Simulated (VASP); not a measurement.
AlB3P4:

```
Al B P
1.0
    -2.49701    2.45101    4.93040
     2.33673   -2.49633    4.87257
     2.46914    2.46845   -4.95320
Al B P
1 3 4
Direct
  0.98882 0.96877 0.99553
  0.49168 0.46318 0.98728
  0.76339 0.29152 0.51707
  0.25402 0.74254 0.47545
  0.12621 0.57181 0.98882
  0.56409 0.08548 0.95040
  0.87500 0.87245 0.45575
  0.40581 0.42981 0.52098
```

The cell was built by a generator and needn't be a form met in nature.

* Program: VASP 6.6.1
* Task: relaxation of cell and atoms
* Functional: PBE
* Potentials or basis: VASP PAW PBE potentials, release 64 (Al, B, P)
* Cutoff: 520 eV
* k mesh: 5 × 5 × 5
* Occupations: gaussian, width 0.05 eV
* Spin: no spin polarisation

At the start: pressure -1.2 GPa; volume 14.48 Å³/atom.

Problem. Where does the relaxation end?

Solution. Over 16 steps the energy falls by 321.7 meV/atom and the volume is 13.80 Å³/atom (-4.7 %); space group I-42m (No. 121, to 0.05 Å).

The path:
| step | energy change (eV) | largest force (eV/Å) | pressure (GPa) | volume (Å³) |
| --- | --- | --- | --- | --- |
| 1 | 0.0000 | 4.5997 | -1.22 | 115.84 |
| 2 | -2.0381 | 2.1690 | -2.30 | 113.92 |
| 3 | -2.0542 | 1.9767 | -2.74 | 114.09 |
| 4 | -2.4243 | 1.2624 | 1.47 | 109.78 |
| 5 | -2.4616 | 0.8930 | 0.13 | 110.74 |
| 6 | -2.5511 | 0.3440 | -0.06 | 110.50 |
| 7 | -2.5520 | 0.2993 | -0.07 | 110.52 |
| 8 | -2.5651 | 0.1775 | -0.03 | 110.41 |
| 9 | -2.5653 | 0.2126 | -0.03 | 110.40 |
| 10 | -2.5701 | 0.1190 | 0.11 | 110.33 |
| 11 | -2.5712 | 0.1037 | 0.18 | 110.28 |
| 12 | -2.5727 | 0.0507 | -0.09 | 110.52 |
| 13 | -2.5727 | 0.0475 | -0.08 | 110.51 |
| 14 | -2.5733 | 0.0385 | -0.03 | 110.47 |
| 15 | -2.5734 | 0.0365 | -0.01 | 110.45 |
| 16 | -2.5736 | 0.0244 | 0.02 | 110.42 |

Final structure:
```cif
data_structure
_symmetry_space_group_name_H-M 'P 1'
_symmetry_Int_Tables_number 1
_cell_length_a 5.8635
_cell_length_b 5.8637
_cell_length_c 5.8643
_cell_angle_alpha 131.589
_cell_angle_beta 131.611
_cell_angle_gamma 70.865
_cell_volume 110.42
loop_
_atom_site_label
_atom_site_type_symbol
_atom_site_fract_x
_atom_site_fract_y
_atom_site_fract_z
_atom_site_occupancy
Al1 Al 0.99639 0.99075 0.98648 1
B1 B 0.49599 0.49065 0.98633 1
B2 B 0.74597 0.24057 0.48634 1
B3 B 0.24621 0.74078 0.48647 1
P1 P 0.13872 0.57870 0.98625 1
P2 P 0.58447 0.13348 0.98650 1
P3 P 0.85347 0.84800 0.43197 1
P4 P 0.40779 0.40264 0.54093 1
```

The PBE cell relaxation behind this (8 atoms in its input) took 9.6 min of wall time on 2 MPI ranks of AMD EPYC 7R13 (Zen 3). Launch command: `mpirun -np 2 vasp_std > vasp.out`. The host was shared with other jobs, which can slow a run.

Checking the settings:

There is a warning in the output of the VASP run above:

```
You have a (more or less) 'small supercell' and for smaller cells
it is recommended to use the reciprocal-space projection scheme!
The real-space optimization is not efficient for small cells and it
is also less accurate ...
Therefore, set LREAL=.FALSE. in the INCAR file.
```

LREAL = Auto evaluates the projectors on a real-space grid. That approximation is meant to save time in large cells, and LREAL = .FALSE. avoids its error.

The run was repeated with this line in the INCAR, all else as before:

```
LREAL = .FALSE.
```

The warning no longer appears.

|  | first run | second run |
| --- | --- | --- |
| relaxed volume per atom (Å³) | 13.80 | 13.80 |
| relaxed length of the first cell vector (Å) | 5.864 | 5.863 |
| relaxed length of the second cell vector (Å) | 5.864 | 5.864 |
| relaxed length of the third cell vector (Å) | 5.864 | 5.864 |

Here the values hardly move, which could only be known by checking.

Both runs used VASP 6.6.1, the later one in a build with local bug fixes. The second took 6.5 min on one core of an Intel Xeon 6975P-C, on a shared host.
